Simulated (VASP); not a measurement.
# ZrS2: G0W0 gap of a sheet against vacuum, part 5 of 5

How does the G0W0 gap of a single sheet of ZrS2 depend on the vacuum between its repeats?

VASP 6.6.1, plane waves and PAW; the level of theory is named at each step.

So far, quasiparticle gap on the mesh (eV): step 5 (G0W0, box 11 Å, bands in the sums 312) 2.87; step 8 (G0W0, box 12.5 Å, bands in the sums 352, height 12.5) 2.92; step 11 (G0W0, box 14 Å, bands in the sums 392, height 14) 2.96.

## (14) G0W0, box 18 Å, bands in the sums 504, height 18

This step: G0W0 on PBE; plane waves and PAW (Zr_sv_GW, S_GW) (VASP 6.6.1).

The input, INCAR:

```
SYSTEM = ZrS2
PREC = Accurate
ENCUT = 370
ISMEAR = 0
SIGMA = 0.01
LREAL = .FALSE.
GGA = PE
NBANDS = 504
LASPH = .TRUE.
ALGO = EVGW0
NELMGW = 1
ENCUTGW = 90
NOMEGA = 48
PRECFOCK = Fast
NBANDSGW = 24
LWAVE = .FALSE.
LCHARG = .FALSE.
```

The input, POSCAR:

```
ZrS2
1.0
    4.0833875000      0.0000000000      0.0000000000
   -2.0416937500      3.5363173085      0.0000000000
    0.0000000000      0.0000000000     18.0000000000
Zr S
1 2
Direct
    0.0000000000      0.0000000000      0.5000000000
    0.3333333333      0.6666666667      0.5689451123
    0.6666666667      0.3333333333      0.4310548877
```

The input, KPOINTS:

```
Automatic mesh
0
Gamma
9 9 1
0 0 0
```

PAW data sets: Zr_sv_GW and S_GW (PBE family, release 64).

The run is started by

```bash
mpirun -np 8 vasp_std
```

The program printed:

```text
[banner, memory and clock lines left out]
running    8 mpi-ranks, on    1 nodes
[...]
[... a notice as in an earlier step ...]

 [... a notice as in an earlier step ...]

 LDA part: xc-table for (Slater+PW92), standard interpolation
 found WAVECAR, reading the header
 POSCAR, INCAR and KPOINTS ok, starting setup
[...]
reading WAVECAR
 the WAVECAR file was read successfully
 initial charge from wavefunction
 available memory per node:     55.96 GB, setting MAXMEM to     57301

 The Fermi energy was updated, please check that it is located mid-gap
 values below the HOMO (VB) or above the LUMO (CB) will cause erroneous energies
 E-fermi :  -2.8458

 calculate exact exchange contribution
 the WAVEDER file was read successfully
 [... a notice as in an earlier step ...]

energies w=
    0.000    0.000    0.727    0.000    1.450    0.000    2.169    0.000
    2.879    0.000    3.579    0.000    4.268    0.000    4.945    0.000
    5.609    0.000    6.261    0.000    6.902    0.000    7.532    0.000
[...]
total number of BLAS operations      33265.31 Gflops
NQ=   8    0.3333    0.1111    0.0000,
|.........|.........|.........|.........|.........|.........|.........|.........
[... 15 lines left out ...]
|.........|.........|.........|.........|.........|.........|.........|.........
 performed      28866000 updates of chi_q(r,r)
 total number of BLAS operations      58740.75 Gflops
 resolving degeneracies of screened two electron integrals

 calculate QP shifts <psi_nk| G(iteration)W_0 |psi_nk>: iteration 1
 entering main loop
```

The job ended after 14 min (8 MPI ranks of Intel Xeon Platinum 8488C (Sapphire Rapids), shared host; peak memory 7.4 GiB; 1.8 h of CPU time).

From OUTCAR (step 14):

```text
 QP shifts <psi_nk| G(iteration)W_0 |psi_nk>: iteration 1
 for sc-GW calculations column KS-energies equals QP-energies in previous step
 and V_xc(KS)=  KS-energies - (<T + V_ion + V_H > + <T+V_H+V_ion>^1  + <V_x>^1)
 k-point   1 :       0.0000    0.0000    0.0000
  band No.  KS-energies  QP-energies   sigma(KS)   V_xc(KS)     V^pw_x(r,r')   Z            occupation Imag(sigma)
    ...
      9      -6.3571      -7.1876     -13.0304     -11.8755     -15.5068       0.7191       2.0000       0.6196
     10      -3.8792      -4.6455     -12.9649     -11.9100     -14.6023       0.7265       2.0000       0.3211
     11      -3.8403      -4.5210     -14.2181     -13.2895     -15.6719       0.7330       2.0000       0.2533
     12      -3.8403      -4.5210     -14.2181     -13.2895     -15.6719       0.7330       2.0000       0.2533
     13      -2.1398      -1.2124     -12.2363     -13.5041      -7.9843       0.7315       0.0000      -0.3441
     14      -2.1398      -1.2124     -12.2363     -13.5041      -7.9843       0.7315       0.0000      -0.3441
     15      -0.9317      -0.0471     -11.7272     -12.9569      -7.0528       0.7194       0.0000      -0.4735
     16       1.6382       2.7730     -13.4008     -14.9535      -9.1502       0.7309       0.0000      -0.4893
    ...

[... 1 part as in an earlier step ...]

[... 2 further parts left out ...]
[key lines of the parts left out:]
E-fermi :  -2.8458
```

The gap is now 3.038 eV, +167 meV against the lowest cell. Of the change against the lowest cell, +1 meV is already in the starting gap. The sheet keeps a typed, unrelaxed lattice constant, and the Coulomb interaction between its repeats isn't cut. Spin-orbit coupling is left out. VASP warns that the automatic setting of its frequency mesh failed and advises more k points, so the value is in doubt.

## (15) Ground state with more vacuum, box 23 Å, height 23

This step: PBE; plane waves and PAW (Zr_sv_GW, S_GW) (VASP 6.6.1).

The cell is made 23 Å high around the same sheet, and the chain is run again; the band count grows with the volume, so that the sums reach the same energy.

The input, INCAR:

```
SYSTEM = ZrS2
PREC = Accurate
ENCUT = 370
EDIFF = 1E-08
NELM = 100
ISMEAR = 0
SIGMA = 0.01
LREAL = .FALSE.
ALGO = Normal
GGA = PE
NBANDS = 18
LASPH = .TRUE.
LORBIT = 11
LWAVE = .TRUE.
LCHARG = .FALSE.
KPAR = 8
```

The input, POSCAR:

```
ZrS2
1.0
    4.0833875000      0.0000000000      0.0000000000
   -2.0416937500      3.5363173085      0.0000000000
    0.0000000000      0.0000000000     23.0000000000
Zr S
1 2
Direct
    0.0000000000      0.0000000000      0.5000000000
    0.3333333333      0.6666666667      0.5539570444
    0.6666666667      0.3333333333      0.4460429556
```

KPOINTS is that of step 14.

The run is started by

```bash
mpirun -np 8 vasp_std
```

The program printed:

```text
[... set-up lines as in an earlier step ...]
 entering main loop
       N       E                     dE             d eps       ncg     rms          rms(c)
DAV:   1     0.187863121698E+03    0.18786E+03   -0.83589E+03   536   0.738E+02
DAV:   2    -0.458558857306E+01   -0.19245E+03   -0.18914E+03   722   0.233E+02
DAV:   3    -0.268755122152E+02   -0.22290E+02   -0.22255E+02   594   0.873E+01
DAV:   4    -0.273628308779E+02   -0.48732E+00   -0.48667E+00   808   0.168E+01
[...]
DAV:  24    -0.225634001247E+02   -0.45705E-07   -0.84087E-10   476   0.194E-04    0.260E-05
DAV:  25    -0.225634001450E+02   -0.20299E-07   -0.33944E-10   324   0.127E-04    0.181E-05
DAV:  26    -0.225634001531E+02   -0.80986E-08   -0.17992E-11   370   0.964E-05
   1 F= -.22563400E+02 E0= -.22563400E+02  d E =-.241312E-91
 writing wavefunctions
```

Elapsed: 28 s, on 8 MPI ranks; peak memory 2.8 GiB; 3.3 min of CPU time.

OUTCAR, selected parts (step 15):

```text
  Total       -5.6231803     -5.6231803     -0.0382179      0.0000000      0.0000000     -0.0000000
  in kB      -27.1264484    -27.1264484     -0.1843646      0.0000000      0.0000000     -0.0000000
  external PRESSURE =     -18.1457538 kB  Pullay stress =       0.0000000 kB

 POSITION                                       TOTAL-FORCE (eV/Angst)
 -----------------------------------------------------------------------------------
      0.00000      0.00000     11.50000         0.000000      0.000000     -0.000000
     -0.00000      2.35754     12.74101         0.000000     -0.000000      0.002497
      2.04169      1.17877     10.25899        -0.000000      0.000000     -0.002497
 -----------------------------------------------------------------------------------
    total drift:                                0.000000     -0.000000      0.000000

  FREE ENERGIE OF THE ION-ELECTRON SYSTEM (eV)
  ---------------------------------------------------
  free  energy   TOTEN  =       -22.5634001531 eV

  energy  without entropy=      -22.5634001531  energy(sigma->0) =      -22.56340015

[... 1 part as in an earlier step ...]

[... 2 further parts left out ...]
[key lines of the parts left out:]
E-fermi :  -4.0491
```

## (16) Empty bands, box 23 Å, height 23

The empty bands are made again, for the run that follows.

The input, INCAR:

```
SYSTEM = ZrS2
PREC = Accurate
ENCUT = 370
ISMEAR = 0
SIGMA = 0.01
LREAL = .FALSE.
GGA = PE
NBANDS = 648
LASPH = .TRUE.
ALGO = Exact
NELM = 1
LWAVE = .TRUE.
LCHARG = .FALSE.
LOPTICS = .TRUE.
NEDOS = 1000
CSHIFT = 0.1
```

POSCAR is that of step 15.

KPOINTS is that of step 15.

The run is started by

```bash
mpirun -np 8 vasp_std
```

The program printed:

```text
[banner, memory and clock lines left out]
running    8 mpi-ranks, on    1 nodes
[...]
[... a notice as in an earlier step ...]

 LDA part: xc-table for (Slater+PW92), standard interpolation
 found WAVECAR, reading the header
  number of bands has changed, file:    18 present:   648
  trying to continue reading WAVECAR, but it might fail
 POSCAR, INCAR and KPOINTS ok, starting setup
[...]
reading WAVECAR
 random initialization beyond band           18
 the WAVECAR file was read successfully
 initial charge from wavefunction
 entering main loop
       N       E                     dE             d eps       ncg     rms          rms(c)
DIA:   1    -0.225634001600E+02   -0.22563E+02    0.00000E+00     0   0.000E+00
   1 F= -.22563400E+02 E0= -.22563400E+02  d E =-.301337E-40
 writing wavefunctions
 optical routines
 imaginary and real dielectric function
 recalculating local potential from charge density
 direction            1
 direction            2
 direction            3
```

Wall time 9.3 min (8 MPI ranks); peak memory 9.6 GiB; 72 min of CPU time.

From OUTCAR (step 16):

```text
  Total       -5.6232224     -5.6232224     -0.0383811      0.0000000      0.0000000      0.0000000
  in kB      -27.1266512    -27.1266512     -0.1851521      0.0000000      0.0000000      0.0000000
  external PRESSURE =     -18.1461515 kB  Pullay stress =       0.0000000 kB

 POSITION                                       TOTAL-FORCE (eV/Angst)
 -----------------------------------------------------------------------------------
      0.00000      0.00000     11.50000        -0.000000      0.000000      0.000000
     -0.00000      2.35754     12.74101        -0.000000      0.000000      0.002503
      2.04169      1.17877     10.25899         0.000000     -0.000000     -0.002503
 -----------------------------------------------------------------------------------
    total drift:                                0.000000     -0.000000      0.000000

  FREE ENERGIE OF THE ION-ELECTRON SYSTEM (eV)
  ---------------------------------------------------
  free  energy   TOTEN  =       -22.5634001600 eV

  energy  without entropy=      -22.5634001600  energy(sigma->0) =      -22.56340016

[... 1 part as in an earlier step ...]

[... 2 further parts left out ...]
[key lines of the parts left out:]
E-fermi :  -4.0991
```

WAVECAR now holds 648 bands for 24 electrons.

## (17) G0W0, box 23 Å, bands in the sums 648, height 23

This step: G0W0 on PBE; plane waves and PAW (Zr_sv_GW, S_GW) (VASP 6.6.1).

The input, INCAR:

```
SYSTEM = ZrS2
PREC = Accurate
ENCUT = 370
ISMEAR = 0
SIGMA = 0.01
LREAL = .FALSE.
GGA = PE
NBANDS = 648
LASPH = .TRUE.
ALGO = EVGW0
NELMGW = 1
ENCUTGW = 90
NOMEGA = 48
PRECFOCK = Fast
NBANDSGW = 24
LWAVE = .FALSE.
LCHARG = .FALSE.
```

POSCAR is that of step 16.

KPOINTS is that of step 16.

The run is started by

```bash
mpirun -np 8 vasp_std
```

The program printed:

```text
[banner, memory and clock lines left out]
running    8 mpi-ranks, on    1 nodes
[...]
[... a notice as in an earlier step ...]

 [... a notice as in an earlier step ...]

 LDA part: xc-table for (Slater+PW92), standard interpolation
 found WAVECAR, reading the header
 POSCAR, INCAR and KPOINTS ok, starting setup
[...]
reading WAVECAR
 the WAVECAR file was read successfully
 initial charge from wavefunction
 available memory per node:     58.55 GB, setting MAXMEM to     59957

 The Fermi energy was updated, please check that it is located mid-gap
 values below the HOMO (VB) or above the LUMO (CB) will cause erroneous energies
 E-fermi :  -3.4856

 calculate exact exchange contribution
 the WAVEDER file was read successfully
 [... a notice as in an earlier step ...]

energies w=
    0.000    0.000    0.727    0.000    1.451    0.000    2.169    0.000
    2.880    0.000    3.580    0.000    4.269    0.000    4.946    0.000
    5.611    0.000    6.264    0.000    6.905    0.000    7.535    0.000
[...]
total number of BLAS operations      69842.81 Gflops
NQ=   8    0.3333    0.1111    0.0000,
|.........|.........|.........|.........|.........|.........|.........|.........
[... 12 lines left out ...]
 performed      35239000 updates of chi_q(r,r)
 total number of BLAS operations     117171.89 Gflops
NQ=  12    0.3333    0.3333    0.0000,
|.........|.........|.........|.........|.........|.........|.........|.........
 performed      37190000 updates of chi_q(r,r)
 total number of BLAS operations     123789.20 Gflops
 resolving degeneracies of screened two electron integrals

 calculate QP shifts <psi_nk| G(iteration)W_0 |psi_nk>: iteration 1
 entering main loop
```

It took 19 min on 8 MPI ranks; peak memory 11 GiB.

From OUTCAR (step 17):

```text
 QP shifts <psi_nk| G(iteration)W_0 |psi_nk>: iteration 1
 for sc-GW calculations column KS-energies equals QP-energies in previous step
 and V_xc(KS)=  KS-energies - (<T + V_ion + V_H > + <T+V_H+V_ion>^1  + <V_x>^1)
 k-point   1 :       0.0000    0.0000    0.0000
  band No.  KS-energies  QP-energies   sigma(KS)   V_xc(KS)     V^pw_x(r,r')   Z            occupation Imag(sigma)
    ...
      9      -6.9968      -7.8675     -13.0826     -11.8755     -15.5039       0.7213       2.0000       0.6151
     10      -4.5189      -5.3260     -13.0176     -11.9100     -14.6009       0.7286       2.0000       0.3164
     11      -4.4801      -5.2032     -14.2735     -13.2895     -15.6817       0.7349       2.0000       0.2500
     12      -4.4801      -5.2032     -14.2735     -13.2895     -15.6817       0.7349       2.0000       0.2500
     13      -2.7795      -1.8188     -12.1945     -13.5040      -7.9748       0.7337       0.0000      -0.3403
     14      -2.7795      -1.8188     -12.1945     -13.5040      -7.9748       0.7337       0.0000      -0.3403
     15      -1.5715      -0.6527     -11.6838     -12.9569      -7.0499       0.7217       0.0000      -0.4684
     16       0.9984       2.1669     -13.3601     -14.9534      -9.1517       0.7334       0.0000      -0.4842
    ...

[... 1 part as in an earlier step ...]

[... 2 further parts left out ...]
[key lines of the parts left out:]
E-fermi :  -3.4856
```

The gap is now 3.113 eV, +241 meV against the lowest cell. Of the change against the lowest cell, +1 meV is already in the starting gap. The sheet keeps a typed, unrelaxed lattice constant, and the Coulomb interaction between its repeats isn't cut. Spin-orbit coupling is left out. VASP warns that the automatic setting of its frequency mesh failed and advises more k points, so the value is in doubt.

## (18) Summary

This step: GW series: G0W0 on PBE; plane waves and PAW (VASP 6.6.1).

This step runs nothing: it gathers the runs above.

Gaps by cell height:

```
cell height (Å)  bands  Kohn-Sham gap at PBE (eV)  quasiparticle gap (eV)  direct quasiparticle gap (eV)  cost (core minutes)
             11    312                      1.411                   2.872                          3.136                69.61
           12.5    352                      1.412                   2.917                          3.181                113.1
             14    392                      1.412                   2.956                          3.219                122.2
             18    504                      1.412                   3.038                          3.301                182.2
             23    648                      1.412                   3.113                          3.375                223.6
```

## (19) Outcome

* G0W0 on PBE, 312 bands, ENCUTGW 90 eV, NOMEGA 48, mesh 9×9×1: 1.411 → 2.872 eV

In words: G0W0 gives a quasiparticle gap of 2.872 eV on the mesh in the lowest cell, 1.46 eV over the PBE gap on the same mesh. On mesh and path the starting valence top lies at (0.152, 0.152) and the conduction bottom at Γ, so the starting gap is indirect. The GW mesh misses an edge: at the starting level the gap along the path is 0.02 eV smaller, and with that offset the quasiparticle gap would be about 2.85 eV. From a height of 11 to 23 Å the starting gap changes by +1 meV and the G0W0 gap by +241 meV: the repeated sheets screen one another through the long-range Coulomb interaction, which isn't cut here. A line against one over the height, fitted to all points, misses them by up to 8 meV and gives 3.33 eV at infinite height. Fitted without the tallest cell, the line predicts 3.092 eV for it, against 3.113 eV computed. The in-plane mesh is fixed, and for a sheet its error grows with the height, so the extrapolated value isn't the converged gap of the free sheet. Bands, response cutoff and mesh weren't tested for convergence. Spin-orbit coupling is left out; with Zr in the cell it can split or shift band edges, by an amount that depends on which atoms form them and isn't tested here. The in-plane lattice constant was typed and not relaxed; the sheet is stretched, by 6.2 N/m, and the gaps belong to that strained sheet. VASP warned that the automatic setting of its frequency mesh failed, and advised more k points, in all GW runs. Those values are in doubt. Not tabulated here, as repeats of values shown or as unfit to read for their mesh, reference level or band range: pressures of a box with vacuum or a charge (ground state, ground state with more vacuum, relaxation); gaps (empty bands, relaxation); eps2 curves (empty bands); eps1 curves and static values (empty bands).

## Rerun on a finer frequency grid

One thing was left open. The log of the run of step 17 says:

```text
 -----------------------------------------------------------------------------
|                                                                             |
|           W    W    AA    RRRRR   N    N  II  N    N   GGGG   !!!           |
|           W    W   A  A   R    R  NN   N  II  NN   N  G    G  !!!           |
|           W    W  A    A  R    R  N N  N  II  N N  N  G       !!!           |
|           W WW W  AAAAAA  RRRRR   N  N N  II  N  N N  G  GGG   !            |
|           WW  WW  A    A  R   R   N   NN  II  N   NN  G    G                |
|           W    W  A    A  R    R  N    N  II  N    N   GGGG   !!!           |
|                                                                             |
|     Automatic setting of frequency mesh for GW failed. Frequency mesh       |
|     properly not suitable for determining QP energies. Consider             |
|     increasing number of kpoints.                                           |
|                                                                             |
 -----------------------------------------------------------------------------
```

NOMEGA = 48 has to cover frequencies up to 156 eV, and near 10 eV its points are 0.60 eV apart. Its first step, 0.73 eV, is too large beside a starting gap of 1.41 eV. The warning suggests more k points, but the grid itself can be refined on the same mesh. A coarse grid also brings a wide broadening, because the default CSHIFT goes as OMEGAMAX/NOMEGA, and that shifts the quasiparticle levels.

The cure is more frequencies, with the end of the grid's dense part (OMEGAMAX) set by hand. CSHIFT is fixed as well, or the broadening would change with every grid. After a fresh ground state and empty bands, the GW step runs with these changes:

```diff
-NOMEGA = 48
+NOMEGA = 384
+MAXMEM = 1400
+OMEGAMAX = 30
+CSHIFT = 0.2
```

MAXMEM only caps each rank's memory. Started by `mpirun -np 27 vasp_std`, it gives these band edges in OUTCAR:

```text
 k-point   6 :       0.1111    0.1111    0.0000
  band No.  KS-energies  QP-energies   sigma(KS)   V_xc(KS)     V^pw_x(r,r')   Z            occupation Imag(sigma)
    ...
     12      -4.1916      -4.8038     -13.5568     -12.6836     -15.1955       0.7011       2.0000       0.0463
    ...
 k-point   1 :       0.0000    0.0000    0.0000
  band No.  KS-energies  QP-energies   sigma(KS)   V_xc(KS)     V^pw_x(r,r')   Z            occupation Imag(sigma)
    ...
     13      -2.7795      -1.9777     -12.3734     -13.5041      -7.9748       0.7092       0.0000      -0.0774
```

One finer run alone wouldn't show convergence, so it is part of a series:

| run | NOMEGA | OMEGAMAX (eV) | CSHIFT (eV) | spacing near 10 eV (eV) | grid warning | gap (eV) | wall time |
| --- | --- | --- | --- | --- | --- | --- | --- |
| first run | 48 | default | default | 0.60 | yes | 3.113 | 19 min |
| the same again | 48 | default | default | 0.60 | yes | 3.113 | 11 min |
| test | 192 | 30 | 0.4 | 0.29 | no | 2.861 | 17 min |
| test | 192 | 30 | 0.2 | 0.29 | no | 2.821 | 17 min |
| rerun | 384 | 30 | 0.2 | 0.15 | no | 2.826 | 24 min |
| test | 384 | 30 | 0.1 | 0.15 | no | 2.819 | 23 min |

Doubling the grid from 192 to 384 points moves the gap by 5 meV, and the warning is gone. Halving the broadening from 0.4 to 0.2 eV moves it by 40 meV, and halving it again by 7 meV. The rerun is thus converged in the frequency integration to about 0.02 eV. The first run was on 8 MPI ranks of Intel Xeon Platinum 8488C (Sapphire Rapids), shared host. The new runs used another build of VASP 6.6.1, on 27 MPI ranks of AMD EPYC (Zen 4) in a virtual machine, shared host.

Each of these GW runs was repeated in this way:

| run | first gap (eV) | rerun (eV) | change (eV) | direct gap (eV) | NOMEGA | last doubling (eV) | wall time, on various hosts |
| --- | --- | --- | --- | --- | --- | --- | --- |
| G0W0 on PBE, 312 bands, third cell vector 11.000 Å | 2.872 | 2.648 | -0.224 | 3.136 → 2.907 | 48 → 384 | +0.006 | 7.2 min (8 ranks) → 5.5 min (13 ranks) |
| G0W0 on PBE, 352 bands, third cell vector 12.500 Å | 2.917 | 2.678 | -0.239 | 3.181 → 2.938 | 48 → 384 | +0.006 | 10 min (8 ranks) → 5.3 min (16 ranks) |
| G0W0 on PBE, 392 bands, third cell vector 14.000 Å | 2.956 | 2.705 | -0.251 | 3.219 → 2.965 | 48 → 384 | +0.007 | 11 min (8 ranks) → 11 min (14 ranks) |
| G0W0 on PBE, 504 bands, third cell vector 18.000 Å (step 14) | 3.038 | 2.766 | -0.272 | 3.301 → 3.026 | 48 → 384 | +0.006 | 14 min (8 ranks) → 15 min (14 ranks) |
| G0W0 on PBE, 648 bands, third cell vector 23.000 Å (step 17) | 3.113 | 2.826 | -0.287 | 3.375 → 3.086 | 48 → 384 | +0.005 | 19 min (8 ranks) → 24 min (27 ranks) |

The coarse grids put every gap too high, by 0.22 to 0.29 eV. The reruns' values replace them. The error isn't the same in every run: differences between these gaps change by up to 0.06 eV, so comparisons between the runs should be read from the reruns too. Anything else that rests on VASP's first quasiparticle levels still carries the first grid's error. Convergence in the bands, the response cutoff and the k mesh is a separate matter, which this test doesn't settle.

[Lines on the potential files, build, host, timing and source positions are cut from VASP's logs without a mark.]

[Logs are printed without paths, hosts, clocks, repeated set-up lines and the standing remarks that a program may print on its own settings, such as how far it seeks lower states.]

[Hosts, paths, dates, database ids (printed as entryN), source tags and the programs' standing remarks are cut or masked in the printed files.]

[Pressures printed for these runs are not shown converged in the cutoff: they can be off by several GPa and have the wrong sign.]

[In band tables of VASP the shares of atoms and orbitals are scaled to a sum of 1 inside the atoms' spheres.]
